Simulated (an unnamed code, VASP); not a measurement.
# W2N: VASP beside the unnamed code, part 2 of 2

One calculation is typed for both programs; each brings its own data sets. How far apart do they land? The cell is taken from a series of runs on this material, whose earlier steps may have relaxed, scaled, displaced or heated it; both programs get it as it stands.

VASP 6.6.1 and the unnamed code.

So far: Set-up; the unnamed code: zone-centre phonons, PBE.

**3. VASP: zone-centre phonons, PBE**

Level of this step: PBE, no spin polarisation; plane waves and PAW (N, W) (VASP).

The same cell, functional, mesh and smearing now go to VASP, with its own data sets.

Lines of VASP's logs that name or quote its potential files are left out.

INCAR reads:

```
SYSTEM = W2N
PREC = Accurate
ENCUT = 600
EDIFF = 1E-08
NELM = 120
ISMEAR = 1
SIGMA = 0.2
LREAL = .FALSE.
ALGO = Normal
GGA = PE
NBANDS = 14
LASPH = .TRUE.
LORBIT = 11
LWAVE = .FALSE.
LCHARG = .FALSE.
ISIF = 2
LDIPOL = .TRUE.
IDIPOL = 3
DIPOL = 0.5 0.5 0.338
LVHAR = .TRUE.
IBRION = 8
GGA_COMPAT = .FALSE.
NELMDL = -8
KPAR = 2
```

POSCAR reads:

```
W2N
1.0
    2.7240801518      0.0000000000      0.0000000000
   -1.3620400759      2.4072679729      0.0000000000
    0.0000000000      0.0000000000     29.6237063742
N W
1 2
Direct
    0.0000000000      0.0000000000      0.3375674831
    0.3314852802      0.6629705605      0.3873253216
    0.6685147198      0.3370294395      0.2878096446
```

KPOINTS reads:

```
Automatic mesh
0
Gamma
18 18 1
0 0 0
```

PAW data sets: N and W (PBE family, release 64).

The run is started by

```sh
> mpirun -np 2 vasp_std
```

Numbers of over 12 decimals in the logs are rounded to 6 here.

The log of the run:

```text
[banner, memory and clock lines left out]
running    2 mpi-ranks, on    1 nodes
 distrk:  each k-point on    1 cores,    2 groups
 distr:  one band on    1 cores,    1 groups

 POSCAR found type information on POSCAR N W
 POSCAR found :  2 types and       3 ions
 LDA part: xc-table for (Slater+PW92), standard interpolation
 POSCAR, INCAR and KPOINTS ok, starting setup
 FFT: planning ... GRIDC
 FFT: planning ... GRID_SOFT
 FFT: planning ... GRID
 WAVECAR not read
 entering main loop
       N       E                     dE             d eps       ncg     rms          rms(c)
DAV:   1     0.127304667750E+03    0.12730E+03   -0.59679E+03  2548   0.958E+02
DAV:   2    -0.183301906312E+02   -0.14563E+03   -0.13783E+03  4542   0.201E+02
DAV:   3    -0.345030160697E+02   -0.16173E+02   -0.15803E+02  3558   0.814E+01
[... 4 lines left out ...]
DAV:   8    -0.350395571262E+02   -0.22173E-06   -0.22166E-06  3770   0.509E-03    0.332E+01
DAV:   9    -0.319796923954E+02    0.30599E+01   -0.14269E+01  3848   0.274E+01    0.132E+01
DAV:  10    -0.316163040933E+02    0.36339E+00   -0.25315E+00  3532   0.132E+01    0.771E+00
DAV:  11    -0.314991034657E+02    0.11720E+00   -0.55589E-01  3624   0.621E+00    0.109E+00
DAV:  12    -0.314904228870E+02    0.86806E-02   -0.43078E-02  3256   0.168E+00    0.641E-01
DAV:  13    -0.314897406311E+02    0.68226E-03   -0.37228E-03  3480   0.444E-01    0.836E-02
DAV:  14    -0.314895911497E+02    0.14948E-03   -0.31645E-04  3428   0.147E-01    0.486E-02
[...]
DAV:  22    -0.314896885626E+02   -0.52459E-05   -0.20167E-07  2932   0.130E-03    0.291E-04
DAV:  23    -0.314896919948E+02   -0.34322E-05   -0.96119E-08  2612   0.690E-04    0.135E-04
DAV:  24    -0.314896933953E+02   -0.14005E-05   -0.40177E-08  2548   0.464E-04    0.161E-04
DAV:  25    -0.314896938480E+02   -0.45273E-06   -0.66556E-09  2234   0.268E-04    0.789E-05
DAV:  26    -0.314896940065E+02   -0.15847E-06   -0.23606E-09  1966   0.162E-04    0.113E-04
DAV:  27    -0.314896940333E+02   -0.26790E-07   -0.31241E-10  1670   0.730E-05    0.123E-05
DAV:  28    -0.314896940530E+02   -0.19755E-07   -0.20745E-10  1616   0.561E-05    0.134E-05
DAV:  29    -0.314896940576E+02   -0.46123E-08   -0.29070E-11  1400   0.260E-05
   1 F= -.31489694E+02 E0= -.31489897E+02  d E =0.607636E-03
 Linear response reoptimize wavefunctions to high precision
DAV:   1    -0.314896940598E+02   -0.21696E-08    0.11312E-12  1826   0.156E-05
DAV:   2    -0.314896940598E+02   -0.10914E-10    0.21691E-11  1406   0.578E-06
 Linear response DOF=           6
 Linear response progress:
  Degree of freedom:   1/  6
       N       E                     dE             d eps       ncg     rms          rms(c)
RMM:   1    -0.225876621304E+00   -0.22588E+00    0.16622E-01  5634   0.315E+00
RMM:   2    -0.224310472043E+00    0.15661E-02   -0.97404E-03  4102   0.671E-01    0.240E-01
RMM:   3    -0.225505038787E+00   -0.11946E-02   -0.12405E-03  4207   0.198E-01    0.131E-01
RMM:   4    -0.227157770540E+00   -0.16527E-02   -0.51857E-04  3905   0.147E-01    0.262E-02
RMM:   5    -0.227137007809E+00    0.20763E-04   -0.39293E-05  4589   0.388E-02    0.422E-03
RMM:   6    -0.227078974383E+00    0.58033E-04   -0.40217E-06  4476   0.848E-03    0.883E-04
RMM:   7    -0.227068737848E+00    0.10237E-04   -0.63821E-07  4678   0.181E-03    0.338E-04
RMM:   8    -0.227068674476E+00    0.63372E-07   -0.22237E-07  4760   0.477E-04    0.101E-04
RMM:   9    -0.227068960605E+00   -0.28613E-06    0.23644E-08  4787   0.164E-04    0.399E-05
RMM:  10    -0.227068873672E+00    0.86933E-07   -0.48371E-08  4918   0.609E-05    0.105E-05
RMM:  11    -0.227068829321E+00    0.44350E-07   -0.94555E-09  4736   0.305E-05    0.400E-06
RMM:  12    -0.227068887209E+00   -0.57887E-07   -0.91549E-09  4740   0.191E-05    0.778E-07
RMM:  13    -0.227068887833E+00   -0.62464E-09    0.18855E-08  4528   0.129E-05    0.364E-07
 first order change of Fermi-energy  -0.22956E-02
 force on displaced ion       1 direction 1 :  -5.710   0.000   0.000
 Linear response progress:
  Degree of freedom:   2/  6
       N       E                     dE             d eps       ncg     rms          rms(c)
RMM:   1    -0.225162730365E+00   -0.22516E+00    0.18116E-01  5735   0.316E+00
RMM:   2    -0.224543392762E+00    0.61934E-03   -0.96410E-03  4098   0.679E-01    0.243E-01
RMM:   3    -0.225702780668E+00   -0.11594E-02   -0.12554E-03  4199   0.202E-01    0.132E-01
RMM:   4    -0.227381233648E+00   -0.16785E-02   -0.55473E-04  3941   0.153E-01    0.415E-02
RMM:   5    -0.227383901012E+00   -0.26674E-05   -0.85483E-05  4373   0.535E-02    0.349E-02
RMM:   6    -0.227282308908E+00    0.10159E-03   -0.19612E-05  4033   0.264E-02    0.267E-03
RMM:   7    -0.227233839456E+00    0.48469E-04   -0.20017E-06  4502   0.677E-03    0.765E-04
RMM:   8    -0.227231685615E+00    0.21538E-05   -0.80627E-08  4724   0.153E-03    0.328E-04
RMM:   9    -0.227230078444E+00    0.16072E-05    0.11392E-08  4706   0.494E-04    0.916E-05
RMM:  10    -0.227230626143E+00   -0.54770E-06    0.41512E-08  4858   0.163E-04    0.370E-05
[...]
RMM:  11    -0.272048981220E+00   -0.76830E-05   -0.17266E-06  4677   0.234E-03    0.401E-04
RMM:  12    -0.272048944214E+00    0.37006E-07   -0.71027E-07  4706   0.143E-03    0.261E-04
RMM:  13    -0.272046175905E+00    0.27683E-05   -0.74671E-07  4663   0.100E-03    0.211E-04
[... 8 lines left out ...]
RMM:  22    -0.272042029924E+00   -0.67163E-07    0.58864E-09  4359   0.157E-05    0.468E-07
RMM:  23    -0.272042042819E+00   -0.12895E-07    0.55806E-09  3953   0.120E-05    0.367E-07
RMM:  24    -0.272042044912E+00   -0.20925E-08    0.46769E-09  3327   0.116E-05    0.163E-07
 first order change of Fermi-energy   0.44759E-02
 force on displaced ion       1 direction 3 :  -0.000   0.092 -13.154
 Linear response progress:
  Degree of freedom:   4/  6
       N       E                     dE             d eps       ncg     rms          rms(c)
RMM:   1    -0.109822862531E+00   -0.10982E+00   -0.98013E-02  7658   0.204E+00
RMM:   2    -0.107101844980E+00    0.27210E-02   -0.37018E-03  7050   0.410E-01    0.196E-01
RMM:   3    -0.105976408018E+00    0.11254E-02   -0.57013E-04  7440   0.133E-01    0.115E-01
RMM:   4    -0.105346492536E+00    0.62992E-03   -0.65991E-04  7400   0.156E-01    0.201E-02
RMM:   5    -0.105392188409E+00   -0.45696E-04   -0.49624E-05  8321   0.289E-02    0.277E-02
RMM:   6    -0.105353117228E+00    0.39071E-04   -0.17214E-05  7857   0.193E-02    0.191E-03
RMM:   7    -0.105352996646E+00    0.12058E-06   -0.13455E-06  8450   0.432E-03    0.838E-04
RMM:   8    -0.105352068543E+00    0.92810E-06   -0.17821E-07  8695   0.109E-03    0.403E-04
RMM:   9    -0.105351314770E+00    0.75377E-06   -0.80329E-08  8460   0.459E-04    0.788E-05
RMM:  10    -0.105351229190E+00    0.85580E-07   -0.93104E-08  9009   0.152E-04    0.321E-05
RMM:  11    -0.105351206806E+00    0.22384E-07   -0.15178E-08  8535   0.621E-05    0.869E-06
RMM:  12    -0.105351214313E+00   -0.75071E-08   -0.28695E-08  9105   0.255E-05    0.402E-06
 first order change of Fermi-energy   0.54943E-03
 force on displaced ion       2 direction 1 :  -4.301   0.012  -0.003
 Linear response progress:
  Degree of freedom:   5/  6
       N       E                     dE             d eps       ncg     rms          rms(c)
RMM:   1    -0.109553187051E+00   -0.10955E+00   -0.97302E-02  4284   0.202E+00
RMM:   2    -0.106867910621E+00    0.26853E-02   -0.39001E-03  3911   0.415E-01    0.194E-01
RMM:   3    -0.105795137398E+00    0.10728E-02   -0.56520E-04  4143   0.131E-01    0.114E-01
RMM:   4    -0.105236384363E+00    0.55875E-03   -0.63790E-04  4168   0.152E-01    0.377E-02
RMM:   5    -0.105195755408E+00    0.40629E-04   -0.57736E-05  4479   0.352E-02    0.212E-02
RMM:   6    -0.105190763557E+00    0.49919E-05   -0.76122E-06  4309   0.139E-02    0.187E-03
RMM:   7    -0.105191192055E+00   -0.42850E-06   -0.92571E-07  4775   0.347E-03    0.738E-04
RMM:   8    -0.105190612403E+00    0.57965E-06   -0.44116E-08  4659   0.852E-04    0.417E-04
RMM:   9    -0.105189793252E+00    0.81915E-06   -0.34073E-08  4650   0.504E-04    0.693E-05
RMM:  10    -0.105189680072E+00    0.11318E-06    0.11782E-09  4909   0.146E-04    0.283E-05
RMM:  11    -0.105189618845E+00    0.61227E-07    0.27656E-08  4685   0.635E-05    0.762E-06
RMM:  12    -0.105189627278E+00   -0.84333E-08    0.24324E-08  5014   0.255E-05    0.339E-06
 first order change of Fermi-energy   0.31631E-01
 force on displaced ion       2 direction 2 :  -0.000  -3.930   0.200
 Linear response progress:
  Degree of freedom:   6/  6
       N       E                     dE             d eps       ncg     rms          rms(c)
RMM:   1    -0.192227975001E+00   -0.19223E+00    0.12193E-02  6826   0.295E+00
RMM:   2    -0.185983851308E+00    0.62441E-02   -0.17078E-02  4121   0.110E+00    0.875E-01
RMM:   3    -0.553434367191E+00   -0.36745E+00   -0.31086E-01  5583   0.227E+00    0.282E+00
[... 8 lines left out ...]
RMM:  12    -0.150951873595E+00   -0.15507E-04   -0.17462E-07  4591   0.225E-03    0.292E-04
RMM:  13    -0.150950275829E+00    0.15978E-05   -0.25443E-07  4686   0.113E-03    0.164E-04
RMM:  14    -0.150947723185E+00    0.25526E-05   -0.43435E-07  4654   0.937E-04    0.828E-05
[...]
RMM:  18    -0.150944217211E+00    0.11624E-06   -0.25240E-08  4522   0.856E-05    0.908E-06
RMM:  19    -0.150944269130E+00   -0.51919E-07    0.44071E-08  4630   0.488E-05    0.785E-06
RMM:  20    -0.150944374014E+00   -0.10488E-06    0.50885E-08  4573   0.262E-05    0.634E-06
RMM:  21    -0.150944616576E+00   -0.24256E-06    0.39566E-09  4256   0.221E-05    0.403E-06
RMM:  22    -0.150944815348E+00   -0.19877E-06    0.10148E-08  4398   0.188E-05    0.200E-06
RMM:  23    -0.150944886871E+00   -0.71523E-07    0.53731E-11  4395   0.143E-05    0.558E-07
RMM:  24    -0.150944918127E+00   -0.31256E-07    0.60041E-10  4053   0.125E-05    0.215E-07
RMM:  25    -0.150944911968E+00    0.61588E-08    0.66007E-10  2541   0.116E-05    0.108E-07
 first order change of Fermi-energy  -0.32582E+00
 force on displaced ion       2 direction 3 :   0.000   0.233 -14.545
 Linear response finished
```

Hardware: 2 MPI ranks of AMD EPYC 7R13 (Zen 3), shared host.

OUTCAR, selected parts (step 3):

```text
ion  position               nearest neighbor table
   1  0.000  0.000  0.338-   2 2.16   3 2.16   3 2.16   2 2.16   3 2.17   2 2.17
   2  0.331  0.663  0.387-   1 2.16   1 2.16   1 2.17   3 3.34   3 3.34   3 3.37
   3  0.669  0.337  0.288-   1 2.16   1 2.16   1 2.17   2 3.34   2 3.34   2 3.37

  LATTYP: Found a base centered orthorhombic cell.
 ALAT       =     2.7240801518
 B/A-ratio  =     1.7673987833
 C/A-ratio  =    10.8747557794

 Subroutine GETGRP returns: Found  4 space group operations
 (whereof  2 operations were pure point group operations)

The static configuration has the point symmetry C_1h.
 The point group associated with its full space group is C_2h.

 Found     91 irreducible k-points:

   k-points           NKPTS =     91   k-points in BZ     NKDIM =     91   number of bands    NBANDS=     14

   dimension x,y,z NGX =    24 NGY =   24 NGZ =  240
   dimension x,y,z NGXF=    48 NGYF=   48 NGZF=  480

   ENCUT  =  600.0 eV  44.10 Ry    6.64 a.u.   5.44  5.52 59.17*2*pi/ulx,y,z

   NELECT =      17.0000    total number of electrons

 k-points in reciprocal lattice and weights: Automatic mesh
   0.00000000  0.00000000  0.00000000       0.003
   0.05555556  0.00000000  0.00000000       0.012
   0.11111111  0.00000000  0.00000000       0.012
   0.16666667 -0.00000000  0.00000000       0.012
   0.22222222  0.00000000  0.00000000       0.012
   0.27777778  0.00000000  0.00000000       0.012
   0.33333333  0.00000000  0.00000000       0.012
   0.38888889 -0.00000000  0.00000000       0.012
   0.44444444  0.00000000  0.00000000       0.012
[...]
0.11111111  0.44444444  0.00000000       0.006
   0.00000000  0.50000000  0.00000000       0.003

 dipolmoment           0.000000      0.000000      0.000000 electrons x Angstroem

 average (electrostatic) potential at core
       1 -73.1897       2 -48.8712       3 -48.8712

  Total        1.6425714      0.2992784     -0.0567139      0.0000000     -0.0045874      0.0000000
  in kB       13.5472490      2.4683241     -0.4677528      0.0000000     -0.0378353      0.0000000
  external PRESSURE =       5.1826068 kB  Pullay stress =       0.0000000 kB

  energy-cutoff  :      600.00
  volume of cell :      194.26
      direct lattice vectors                 reciprocal lattice vectors
     2.724080152  0.000000000  0.000000000     0.367096394  0.207704338  0.000000000
    -1.362040076  2.407267973  0.000000000     0.000000000  0.415408675  0.000000000
     0.000000000  0.000000000 29.623706374     0.000000000  0.000000000  0.033756748

 POSITION                                       TOTAL-FORCE (eV/Angst)
 -----------------------------------------------------------------------------------
      0.00000      0.00000     10.00000         0.000000      0.000000      0.000000
     -0.00000      1.59595     11.47401         0.000000     -0.001612     -0.007203
      1.36204      0.81132      8.52599        -0.000000      0.001612      0.007203
 -----------------------------------------------------------------------------------
    total drift:                               -0.000000     -0.000000     -0.000000

 Eigenvectors and eigenvalues of the dynamical matrix
 ----------------------------------------------------

   1 f  =   15.740993 THz    98.903578 2PiTHz  525.063017 cm-1    65.099488 meV
             X         Y         Z           dx          dy          dz
      0.000000  0.000000 10.000000    -0.000000   -0.012768    0.962871
     -0.000000  1.595948 11.474012    -0.000000    0.001624   -0.190672
      1.362040  0.811320  8.525988     0.000000    0.001624   -0.190672

   2 f  =   10.171342 THz    63.908429 2PiTHz  339.279459 cm-1    42.065273 meV
             X         Y         Z           dx          dy          dz
      0.000000  0.000000 10.000000     0.981528   -0.000000   -0.000000
     -0.000000  1.595948 11.474012    -0.135282   -0.000000    0.000000
      1.362040  0.811320  8.525988    -0.135282    0.000000   -0.000000

   3 f  =    9.897901 THz    62.190344 2PiTHz  330.158429 cm-1    40.934410 meV
             X         Y         Z           dx          dy          dz
      0.000000  0.000000 10.000000    -0.000000   -0.981491   -0.012526
     -0.000000  1.595948 11.474012     0.000000    0.135104    0.002387
      1.362040  0.811320  8.525988    -0.000000    0.135104    0.002387

   4 f  =    4.707178 THz    29.576072 2PiTHz  157.014560 cm-1    19.467316 meV
             X         Y         Z           dx          dy          dz
      0.000000  0.000000 10.000000    -0.000000    0.000000   -0.000000
     -0.000000  1.595948 11.474012     0.000000   -0.022275    0.706756
      1.362040  0.811320  8.525988    -0.000000    0.022275   -0.706756

   5 f  =    2.765540 THz    17.376402 2PiTHz   92.248492 cm-1    11.437350 meV
             X         Y         Z           dx          dy          dz
      0.000000  0.000000 10.000000    -0.000000    0.000000    0.000000
     -0.000000  1.595948 11.474012     0.707107   -0.000000    0.000000
      1.362040  0.811320  8.525988    -0.707107    0.000000    0.000000

   6 f  =    2.618139 THz    16.450254 2PiTHz   87.331722 cm-1    10.827749 meV
             X         Y         Z           dx          dy          dz
      0.000000  0.000000 10.000000    -0.000000    0.000000    0.000000
     -0.000000  1.595948 11.474012    -0.000000   -0.706756   -0.022275
      1.362040  0.811320  8.525988     0.000000    0.706756    0.022275

   7 f/i=    0.002108 THz     0.013248 2PiTHz    0.070332 cm-1     0.008720 meV
             X         Y         Z           dx          dy          dz
      0.000000  0.000000 10.000000     0.191318   -0.000000    0.000000
     -0.000000  1.595948 11.474012     0.694045   -0.000000    0.000000
      1.362040  0.811320  8.525988     0.694045   -0.000000    0.000000

   8 f/i=    0.004449 THz     0.027954 2PiTHz    0.148405 cm-1     0.018400 meV
             X         Y         Z           dx          dy          dz
      0.000000  0.000000 10.000000     0.000000    0.191080   -0.000455
     -0.000000  1.595948 11.474012     0.000000    0.694076   -0.001635
      1.362040  0.811320  8.525988     0.000000    0.694076   -0.001635

   9 f/i=    1.267319 THz     7.962798 2PiTHz   42.273203 cm-1     5.241207 meV
             X         Y         Z           dx          dy          dz
      0.000000  0.000000 10.000000    -0.000000   -0.000324   -0.269672
     -0.000000  1.595948 11.474012    -0.000000   -0.001648   -0.680908
      1.362040  0.811320  8.525988    -0.000000   -0.001648   -0.680908

 ELASTIC MODULI CONTR FROM IONIC RELAXATION (kBar)
 Direction    XX          YY          ZZ          XY          YZ          ZX
 --------------------------------------------------------------------------------
 XX        -218.0489   -203.4059   -350.7652      0.0000     36.1084     -0.0000
 YY        -203.4059   -249.7136   -372.3659      0.0000    -25.8430     -0.0000
 ZZ        -350.7652   -372.3659   -598.2631      0.0000     13.2616     -0.0000
 XY           0.0000      0.0000      0.0000     -0.6665     -0.0000      9.8088
 YZ          36.1084    -25.8430     13.2616     -0.0000    -65.0684      0.0000
 ZX          -0.0000     -0.0000     -0.0000      9.8088      0.0000   -144.3510
 --------------------------------------------------------------------------------

 vacuum level on the upper side and lower side of the slab         2.681         2.681
```

This run has no spin polarisation, so a moment on W, if there is one, isn't seen. Its electron count is odd, so without a moment it is a metal by construction. Energies printed during the response cycles are not total energies of the cell. The data set W keeps the semicore shell frozen, which is cheaper and a little less accurate.

**4. Differences**

Known differences besides the potentials themselves: the unnamed code cuts the interaction across the vacuum, VASP repeats the sheet with a dipole correction (LDIPOL); the data sets hold 33 valence electrons in the unnamed code (on its PAW soft_1 files) and 17 in VASP; the cutoff is 420 eV in the unnamed code and 600 eV in VASP. Total energies have different zeros and are not compared.

Both answers:

| quantity | unnamed code | VASP | difference |
| --- | --- | --- | --- |
| frequency 1 of the sorted lists (cm⁻¹) | 0.0 | -42.3 | +42.3 |

That frequency is where the two lists differ most. Here are all the zone-centre modes by rising frequency (cm⁻¹; imaginary ones negative). Three are rigid translations and should lie at zero:

| program | modes |
| --- | --- |
| unnamed code | 0.0, 0.0, 0.0, 85.0, 90.4, 154.6, 316.8, 326.0, 562.0 |
| VASP | -42.3, -0.1, -0.1, 87.3, 92.2, 157.0, 330.2, 339.3, 525.1 |

Not compared: the zone-centre modes one by one (VASP has an acoustic mode far from zero). Where the cell holds vacuum, a pressure given here is an average over it and none of the material.

**5. Outcome**

```json
{"difference in frequency 1 of the sorted lists (zone-centre phonons, PBE)": "42 cm⁻¹"}
```

In words: The difference in frequency 1 of the sorted lists is 42 cm⁻¹ (zone-centre phonons, PBE). The data sets hold unlike numbers of valence electrons (33 in the unnamed code and 17 in VASP), so part of the differences may come from the potentials. What causes the difference of the zone-centre phonons, PBE pair stays open here. Such differences can come from data sets, numerical settings and the points named under the comparisons, not from the functional's error against experiment.

**Going back: the dipole correction in a response run**

The input of VASP's phonon run in step 3 combines linear response (IBRION = 8) with the dipole correction (LDIPOL). VASP doesn't warn of that, but in this version the combination can spoil the modes that move atoms along the normal. The modes show it: a free slab can be moved in any direction at no cost, so three of them must be zero, yet only two lie within 10 cm⁻¹ of zero.

The rerun leaves the dipole correction out. Changes to INCAR:

```diff
-LDIPOL = .TRUE.
-IDIPOL = 3
-DIPOL = 0.5 0.5 0.338
-LVHAR = .TRUE.
-KPAR = 2
+KPAR = 8
```

KPAR shares the k points among the ranks. The runs of the test:

| run | LDIPOL |
| --- | --- |
| first run | on |
| rerun | off |
| finite displacements | on |

The modes in cm⁻¹, with imaginary ones negative and each column sorted, so that a row need not be the same vibration throughout:

| no. | first run | rerun | finite displacements | unnamed code, unchanged |
| --- | --- | --- | --- | --- |
| 1 | -42.3 | -0.2 | -0.1 | 0.0 |
| 2 | -0.1 | -0.1 | -0.1 | 0.0 |
| 3 | -0.1 | 0.0 | 0.0 | 0.0 |
| 4 | 87.3 | 87.3 | 87.2 | 85.0 |
| 5 | 92.2 | 92.3 | 92.2 | 90.4 |
| 6 | 157.0 | 157.0 | 157.0 | 154.6 |
| 7 | 330.2 | 330.2 | 329.8 | 316.8 |
| 8 | 339.3 | 339.3 | 339.1 | 326.0 |
| 9 | 525.1 | 578.1 | 578.4 | 562.0 |

Finite displacements (IBRION = 6) are an independent check, and do work with the dipole correction. Row by row, the rerun and that check differ by at most 0.4 cm⁻¹. The first run was on 2 MPI ranks of AMD EPYC 7R13 (Zen 3), shared host. The new runs used another build of VASP 6.6.1, on 8 MPI ranks of AMD EPYC (Zen 4) in a virtual machine, shared host.

Row by row, the first run and the rerun differ most at no. 1 (-42.3 against -0.2 cm⁻¹) and no. 9 (525.1 against 578.1 cm⁻¹). Row by row, the rerun and the unnamed code differ most at no. 7 (330.2 against 316.8 cm⁻¹), no. 8 (339.3 against 326.0 cm⁻¹) and no. 9 (578.1 against 562.0 cm⁻¹). The new values replace the first ones. The other numbers above are still those of the first settings.

[Lines on the potential files, build, host, timing and source positions are cut from VASP's logs without a mark.]

[Logs are printed without paths, hosts, clocks, repeated set-up lines and the standing remarks that a program may print on its own settings, such as how far it seeks lower states.]

[Hosts, paths, dates, database ids (printed as entryN), source tags and the programs' standing remarks are cut or masked in the printed files.]

[VASP runs that did not converge can be left out without a line of their own.]
